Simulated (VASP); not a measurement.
# Gd3Ru (Im-3m) in VASP: notebook

Runs on Gd3Ru. Level: PBE. Tasks: single point.

All numbers are computed with VASP 6.6.1; they aren't measurements. Logs are shortened: lines on timing, memory, paths and dates and some standing lists are left out, and cuts for length are marked.

### Step 1. The cell of the first run

Symmetry: Im-3m, No. 229, cubic system. The conventional cell has a = 6.032 Å, b = 6.032 Å, c = 6.032 Å, α = 90.00°, β = 90.00°, γ = 90.00°. Within 4.0 Å of Gd (site symmetry 4/mmm) lie 4 Gd at 3.02 Å and 2 Ru at 3.02 Å. Ru (site symmetry m-3m) has 6 Gd at 3.02 Å within 4.0 Å.

The cell was built from a structure type or drawn by symmetry, and may not be a known phase.

### Step 2. Single point, PBE, collinear spin, ferromagnetic start

Input file INCAR:

```
  PREC = Accurate
  ENCUT = 520
  EDIFF = 1E-7
  ISMEAR = 0
  SIGMA = 0.1
  LREAL = F
  LASPH = T
  NELM = 150
  ALGO = Normal
  ISIF = 2
  LWAVE = F
  LCHARG = T
  ISPIN = 2
  MAGMOM = 7 7 7 0
  LORBIT = 11
  LMAXMIX = 6
  GGA = PE
  LELF = T
  LVHAR = T
  NBANDS = 46
```

Input file KPOINTS:

```
Automatic mesh
0
Gamma
  4 4 4
```

Input file POSCAR:

```
Gd3Ru
1.0
   -3.0161951450      3.0161951450      3.0161951450
    3.0161951450     -3.0161951450      3.0161951450
    3.0161951450      3.0161951450     -3.0161951450
Gd Ru
3 1
Direct
    0.0000000000      0.5000000000      0.5000000000
    0.5000000000      0.0000000000      0.5000000000
    0.5000000000      0.5000000000      0.0000000000
    0.0000000000      0.0000000000      0.0000000000
```

Potentials or basis: VASP PAW PBE potentials, release 64 (Gd, Ru_pv).

Launch:

```
$ cat potpaw_PBE.64/Gd/POTCAR potpaw_PBE.64/Ru_pv/POTCAR > POTCAR
$ mpirun -np 1 vasp_std > vasp.out
```

OUTCAR:

```text
PREC = Accurate
   ENCUT = 520
   EDIFF = 1E-7
   ISMEAR = 0
   LREAL = F
   LASPH = T
   NELM = 150
   ISIF = 2
   ISPIN = 2
   LORBIT = 11
   GGA = PE

 ion  position               nearest neighbor table
   1  0.000  0.500  0.500-   2 3.02   3 3.02   4 3.02   4 3.02   3 3.02   2 3.02
   2  0.500  0.000  0.500-   1 3.02   3 3.02   4 3.02   3 3.02   4 3.02   1 3.02
   3  0.500  0.500  0.000-   1 3.02   2 3.02   4 3.02   2 3.02   1 3.02   4 3.02
   4  0.000  0.000  0.000-   1 3.02   2 3.02   3 3.02   1 3.02   2 3.02   3 3.02

  LATTYP: Found a body centered cubic cell.
 ALAT       =     6.0323902900

  Lattice vectors:

 A1 = (  -3.0161951450,   3.0161951450,   3.0161951450)
 A2 = (   3.0161951450,  -3.0161951450,   3.0161951450)
 A3 = (   3.0161951450,   3.0161951450,  -3.0161951450)

Analysis of symmetry for initial positions (statically):
=====================================================================
 Subroutine PRICEL returns:
 Original cell was already a primitive cell.

 Routine SETGRP: Setting up the symmetry group for a
 body centered cubic supercell.

 Subroutine GETGRP returns: Found 48 space group operations
 (whereof 48 operations were pure point group operations)
 out of a pool of 48 trial point group operations.

The static configuration has the point symmetry O_h .

Analysis of symmetry for dynamics (positions and initial velocities):
=====================================================================
 Subroutine PRICEL returns:
 Original cell was already a primitive cell.

 Routine SETGRP: Setting up the symmetry group for a
 body centered cubic supercell.

 Subroutine GETGRP returns: Found 48 space group operations
 (whereof 48 operations were pure point group operations)
 out of a pool of 48 trial point group operations.

The dynamic configuration has the point symmetry O_h .

Analysis of structural, dynamic, and magnetic symmetry:
=====================================================================
 Subroutine PRICEL returns:
 Original cell was already a primitive cell.

 Routine SETGRP: Setting up the symmetry group for a
 body centered cubic supercell.

 Subroutine GETGRP returns: Found 48 space group operations
 (whereof 48 operations were pure point group operations)
 out of a pool of 48 trial point group operations.

The overall configuration has the point symmetry O_h .

 Subroutine INISYM returns: Found 48 space group operations
 (whereof 48 operations are pure point group operations),
 and found     1 'primitive' translations

----------------------------------------------------------------------------------------

                                     Primitive cell

  volume of cell :     109.7585

  direct lattice vectors                    reciprocal lattice vectors
    -3.016195145  3.016195145  3.016195145     0.000000000  0.165771767  0.165771767
     3.016195145 -3.016195145  3.016195145     0.165771767  0.000000000  0.165771767
     3.016195145  3.016195145 -3.016195145     0.165771767  0.165771767  0.000000000

  length of vectors
     5.224203237  5.224203237  5.224203237     0.234436682  0.234436682  0.234436682

  position of ions in fractional coordinates (direct lattice)
     0.000000000  0.500000000  0.500000000
     0.500000000  0.000000000  0.500000000
     0.500000000  0.500000000  0.000000000
     0.000000000  0.000000000  0.000000000

  ion indices of the primitive-cell ions
   primitive index   ion index
                 1           1
                 2           2
                 3           3
                 4           4

----------------------------------------------------------------------------------------

 KPOINTS: Automatic mesh

Automatic generation of k-mesh.
 Grid dimensions read from file:
 generate k-points for:    4    4    4

 Generating k-lattice:

  Cartesian coordinates                     Fractional coordinates (reciprocal lattice)
     0.000000000  0.041442942  0.041442942     0.250000000  0.000000000  0.000000000
     0.041442942  0.000000000  0.041442942     0.000000000  0.250000000  0.000000000
     0.041442942  0.041442942  0.000000000     0.000000000  0.000000000  0.250000000

  Length of vectors
     0.058609170  0.058609170  0.058609170

  Shift w.r.t. Gamma in fractional coordinates (k-lattice)
     0.000000000  0.000000000  0.000000000

 Subroutine IBZKPT returns following result:
 ===========================================

 Found      8 irreducible k-points:

 Following reciprocal coordinates:
            Coordinates               Weight
  0.000000  0.000000  0.000000      1.000000
  0.250000  0.000000  0.000000     12.000000
  0.500000  0.000000  0.000000      6.000000
  0.250000  0.250000  0.000000     24.000000
  0.250000  0.250000  0.250000      2.000000
 -0.250000  0.250000  0.250000      6.000000
  0.500000  0.500000  0.250000     12.000000
  0.500000  0.500000  0.500000      1.000000
   k-points           NKPTS =      8   k-points in BZ     NKDIM =      8   number of bands    NBANDS=     46
   number of dos      NEDOS =    301   number of ions     NIONS =      4
   total plane-waves  NPLWV =  64000
   dimension x,y,z NGX =    40 NGY =   40 NGZ =   40
   dimension x,y,z NGXF=    80 NGYF=   80 NGZF=   80
   ions per type =               3   1
   NGX,Y,Z   is equivalent  to a cutoff of  12.73, 12.73, 12.73 a.u.
   NGXF,Y,Z  is equivalent  to a cutoff of  25.46, 25.46, 25.46 a.u.
 SYSTEM =  unknown system
   PREC   = accura    normal or accurate (medium, high low for compatibility)
   ISTART =      0    job   : 0-new  1-cont  2-samecut
   ICHARG =      2    charge: 1-file 2-atom 10-const
   ISPIN  =      2    spin polarized calculation?
   LNONCOLLINEAR =      F non collinear calculations
   LSORBIT =      F    spin-orbit coupling
   LASPH  =      T    aspherical Exc in radial PAW
   ENCUT  =  520.0 eV  38.22 Ry    6.18 a.u.   9.71  9.71  9.71*2*pi/ulx,y,z
   NELM   =    150;   NELMIN=  2; NELMDL= -5     # of ELM steps
   EDIFF  = 0.1E-06   stopping-criterion for ELM
   LREAL  =      F    real-space projection
   EDIFFG = 0.1E-05   stopping-criterion for IOM
   NSW    =      0    number of steps for IOM
   IBRION =     -1    ionic relax: 0-MD 1-quasi-New 2-CG
   NFREE  =      0    steps in history (QN), initial steepest desc. (CG)
   ISIF   =      2    stress and relaxation
   ISYM   =      2    0-nonsym 1-usesym 2-fastsym
   POTIM  = 0.5000    time-step for ionic-motion
   TEBEG  =    0.0;   TEEND  =   0.0 temperature during run
   PSTRESS=    0.0 pullay stress
   NELECT =      68.0000    total number of electrons
   NUPDOWN=      -1.0000    fix difference up-down
   EMIN   =  10.00;   EMAX   =-10.00  energy-range for DOS
   EFERMI =   0.00;   METHOD = LEGACY
   ISMEAR =     0;   SIGMA  =   0.10  broadening in eV -4-tet -1-fermi 0-gaus
   EFERMI_NEDOS =   21; number of points for ismear=-14 and -15
   IALGO  =     38    algorithm
   IMIX   =      4    mixing-type and parameters
     AMIX     =   0.40;   BMIX     =  1.00
     AMIX_MAG =   1.60;   BMIX_MAG =  1.00
  volume/ion in A,a.u.               =      27.44       185.17
  Fermi-wavevector in a.u.,A,eV,Ry     =   1.395613  2.637326 26.500556  1.947736
  Thomas-Fermi vector in A             =   2.519048
   LORBIT       =     11    0 simple, 1 ext, 2 COOP (PROOUT), +10 PAW based schemes
   GGA     = PE    functional components
   LHFCALC =     F    Hartree Fock is set to
   AEXX    =    0.0000 exact exchange contribution
   IVDW    =     0    specifies the selected vdW correction
   LEPSILON=     F    determine dielectric tensor
   LRPA    =     F    only Hartree local field effects (RPA)
 spin polarized calculation
 Gauss-broadening in eV      SIGMA  =   0.10
  energy-cutoff  :      520.00
  volume of cell :      109.76
 maximum number of plane-waves:      2988
 NGX is ok and might be reduce to    40
   NGX = 19   NGY = 19   NGZ = 19

 number of electron      67.9999997 magnetization      23.2985037

 Free energy of the ion-electron system (eV)
  ---------------------------------------------------
  ext. energy  EPLUGINS =         0.00000000
  ---------------------------------------------------
  free energy    TOTEN  =       -41.72708988 eV

  energy without entropy =      -41.70915279  energy(sigma->0) =      -41.71812134

 E-fermi :   3.8633     XC(G=0): -10.5752

 val. band max:        3.8600636078   @ k =   0.2500   0.2500   0.0000
 cond. band min:       3.9207980301   @ k =   0.5000   0.5000   0.5000
 fundamental gap:      0.0607344223
 Fermi energy:         3.8632753813

 spin component 1

 k-point     1 :       0.0000    0.0000    0.0000
  band No.  band energies     occupation
      1     -41.3850      1.00000
      2     -41.1205      1.00000
      3     -41.1205      1.00000
      4     -37.7679      1.00000
      5     -37.7679      1.00000
      6     -37.7679      1.00000
[... 38 lines left out ...]
     45       3.3514      1.00000
     46       4.6617      0.00000
[... 301 lines left out ...]
      5     -37.7681      1.00000
      6     -37.7681      1.00000
[... 38 lines left out ...]
     45       2.8048      1.00000
     46       4.6425      0.00000
 Fermi energy:         3.8632753813

 spin component 2

 k-point     1 :       0.0000    0.0000    0.0000
  band No.  band energies     occupation
      1     -38.0887      1.00000
      2     -37.8260      1.00000
      3     -37.8260      1.00000
      4     -37.8260      1.00000
      5     -37.7907      1.00000
      6     -37.7907      1.00000
[... 38 lines left out ...]
     45       4.8555      0.00000
     46       5.0985      0.00000
[... 302 lines left out ...]
      6     -37.6998      1.00000
[... 38 lines left out ...]
     45       4.8774      0.00000
     46       5.4503      0.00000

------------------------ aborting loop because EDIFF is reached ----------------------------------------

  FORCE on cell =-STRESS in cart. coord.  units (eV):
  Direction    XX          YY          ZZ          XY          YZ          ZX
  --------------------------------------------------------------------------------------
  -------------------------------------------------------------------------------------
  Total       -0.0824304     -0.0824304     -0.0824304      0.0000000     -0.0000000     -0.0000000
  in kB       -1.2032602     -1.2032602     -1.2032602      0.0000000     -0.0000000     -0.0000000
  external PRESSURE =      -1.2032602 kB  Pullay stress =       0.0000000 kB

 VOLUME and BASIS-vectors are now :
 -----------------------------------------------------------------------------
  energy-cutoff  :      520.00
  volume of cell :      109.76
      direct lattice vectors                 reciprocal lattice vectors
    -3.016195145  3.016195145  3.016195145     0.000000000  0.165771767  0.165771767
     3.016195145 -3.016195145  3.016195145     0.165771767  0.000000000  0.165771767
     3.016195145  3.016195145 -3.016195145     0.165771767  0.165771767  0.000000000

 POSITION                                       TOTAL-FORCE (eV/Angst)
 -----------------------------------------------------------------------------------
      3.01620      0.00000      0.00000         0.000000     -0.000000      0.000000
      0.00000      3.01620      0.00000        -0.000000      0.000000     -0.000000
      0.00000      0.00000      3.01620         0.000000     -0.000000      0.000000
      0.00000      0.00000      0.00000        -0.000000      0.000000     -0.000000
 -----------------------------------------------------------------------------------
    total drift:                               -0.000000     -0.000000      0.000000

  FREE ENERGIE OF THE ION-ELECTRON SYSTEM (eV)
  ---------------------------------------------------
  free  energy   TOTEN  =       -41.7270898830 eV

  energy  without entropy=      -41.7091527872  energy(sigma->0) =      -41.71812134

 total charge

# of ion       s       p       d       f       tot
--------------------------------------------------
    1        2.072   5.556   0.705   6.993  15.327
    2        2.072   5.556   0.705   6.993  15.327
    3        2.072   5.556   0.705   6.993  15.327
    4        0.370   6.051   6.085   0.000  12.507
--------------------------------------------------
tot          6.586  22.720   8.201  20.980  58.487

 magnetization (x)

# of ion       s       p       d       f       tot
--------------------------------------------------
    1        0.029  -0.067   0.370   6.794   7.127
    2        0.029  -0.067   0.370   6.794   7.127
    3        0.029  -0.067   0.370   6.794   7.127
    4        0.010   0.008  -0.086   0.000  -0.069
--------------------------------------------------
tot          0.098  -0.193   1.025  20.383  21.313
```

It took 11 min on 1 thread of AMD EPYC 7R13 (Zen 3), shared host; peak memory 0.31 GiB.

What came out:

| Item | Value |
| --- | --- |
| Free energy | -41.7271 eV |
| Pressure | -0.1 GPa |
| Net moment | 23.30 μB per cell |
| Site moments | Gd +7.13; Ru -0.07 μB |
| Valence electrons inside the program's atomic spheres | Gd 15.33; Ru 12.51 |

Levels at points of the mesh, in eV from the Fermi level:
Spin up:
```
           k point  band 41  band 42  band 43  band 44  band 45  band 46
(0.00, 0.00, 0.00)    -2.01    -2.01    -0.91    -0.91    -0.51     0.80
(0.50, 0.00, 0.00)    -1.29    -0.97    -0.68    -0.64    -0.57     0.33
(0.50, 0.50, 0.50)    -1.78    -1.78    -1.39    -1.39    -1.06     0.78
```
Spin down:
```csv
k point,band 20,band 21,band 22,band 23,band 24,band 25
"(0.00, 0.00, 0.00)",-1.61,-1.61,0.49,0.49,0.49,0.56
"(0.50, 0.00, 0.00)",-1.09,-0.77,-0.70,-0.62,0.43,0.48
"(0.50, 0.50, 0.50)",-1.43,-1.43,0.06,0.06,0.32,0.32
```

Caveat: the k points lie up to 0.37 Å⁻¹ apart; the highest band isn't always empty, so the run may have too few bands; spin-orbit coupling is left out, which moves the levels of the heavy elements; semilocal functionals describe open f shells poorly, which spoils levels, moments and volumes.

### Step 3. Single point, PBE, collinear spin, ferromagnetic start

This run uses another cell than the first one, of 24.41 Å³/atom.

Input file INCAR:

```
PREC = Accurate ; ENCUT = 520
EDIFF = 1E-6 ; ISMEAR = 0
SIGMA = 0.1 ; LREAL = F
LASPH = T ; NELM = 150
ALGO = Normal ; ISIF = 2
LWAVE = F ; LCHARG = F
ISPIN = 2 ; MAGMOM = 7 7 7 0
LORBIT = 11 ; LMAXMIX = 6
GGA = PE ; NBANDS = 46
```

KPOINTS is that of step 2.

Input file POSCAR:

```
Gd3Ru
1.0
   -2.9007917300      2.9007917300      2.9007917300
    2.9007917300     -2.9007917300      2.9007917300
    2.9007917300      2.9007917300     -2.9007917300
Gd Ru
3 1
Direct
    0.0000000000      0.5000000000      0.5000000000
    0.5000000000      0.0000000000      0.5000000000
    0.5000000000      0.5000000000      0.0000000000
    0.0000000000      0.0000000000      0.0000000000
```

Potentials or basis: VASP PAW PBE potentials, release 64 (Gd, Ru_pv).

Launch:

```
$ cat potpaw_PBE.64/Gd/POTCAR potpaw_PBE.64/Ru_pv/POTCAR > POTCAR
$ mpirun -np 1 vasp_std > vasp.out
```

Wall time 12 min (1 thread of Intel Xeon Platinum 8375C at 2.90GHz (Ice Lake), shared host); peak memory 0.31 GiB.

Results (log left out):

| Item | Value |
| --- | --- |
| Free energy | -41.4685 eV |
| Pressure | 7.3 GPa |
| Net moment | 22.87 μB per cell |
| Site moments | Gd +7.09; Ru -0.06 μB |
| Valence electrons inside the program's atomic spheres | Gd 15.41; Ru 12.60 |

Levels at points of the mesh, in eV from the Fermi level:
Spin up:
```tsv
k point	band 41	band 42	band 43	band 44	band 45	band 46
(0.00, 0.00, 0.00)	-2.34	-2.34	-0.86	-0.86	-0.43	0.89
(0.50, 0.00, 0.00)	-1.44	-1.18	-0.72	-0.66	-0.57	0.28
(0.50, 0.50, 0.50)	-2.13	-2.13	-1.49	-1.49	-1.14	0.84
```
Spin down:
```csv
k point,band 19,band 20,band 21,band 22,band 23,band 24,band 25,band 26,band 27,band 28
"(0.00, 0.00, 0.00)",-3.01,-1.93,-1.93,0.61,0.61,0.61,0.70,0.70,0.70,0.83
"(0.50, 0.00, 0.00)",-1.39,-1.35,-0.96,-0.84,-0.58,0.48,0.50,0.52,0.62,0.70
"(0.50, 0.50, 0.50)",-1.77,-1.77,-1.77,0.14,0.14,0.40,0.40,0.40,0.58,0.64
```

Caveat: the k points lie up to 0.38 Å⁻¹ apart; the highest band isn't always empty, so the run may have too few bands; spin-orbit coupling is left out, which moves the levels of the heavy elements; semilocal functionals describe open f shells poorly, which spoils levels, moments and volumes. The state reached can hang on the start; a lower one may exist.

A second look at the settings:

The output of one of the VASP runs behind these results (Gd3Ru, PBE, 4×4×4 mesh) holds a warning:

```
Your highest band is occupied at some k-points! Unless you are
performing a calculation for an insulator or semiconductor, without
unoccupied bands, you have included TOO FEW BANDS!! Please increase
the parameter NBANDS in file INCAR to ensure that the highest band
is unoccupied at all k-points. It is always recommended to include
a few unoccupied bands to accelerate the convergence of
molecular-dynamics runs (even for insulators or semiconductors),
since the presence of unoccupied bands improves wavefunction
prediction and helps to suppress 'band-crossings'.
```

With 46 bands the highest one wasn't always empty. A run without an empty band can't tell whether further states should be occupied, and if they should, its results are off.

The run was repeated with this line in the INCAR, and nothing else changed:

```
NBANDS = 65
```

The warning no longer appears.

|  | first run | second run |
| --- | --- | --- |
| energy per atom, σ → 0 (eV) | -10.4295 | -10.4296 |
| size of the cell's net moment (μB) | 23.30 | 23.40 |

With the change the net moment rises by 0.10 μB. As far as this setting goes, the second run's values are the better ones. The other settings and the input cell are as before, and weren't tested.

Both runs used VASP 6.6.1, the later one in a build with local bug fixes that don't change this comparison. The second took 5.1 min on one core of an Intel Xeon 6975P-C, on a shared host.
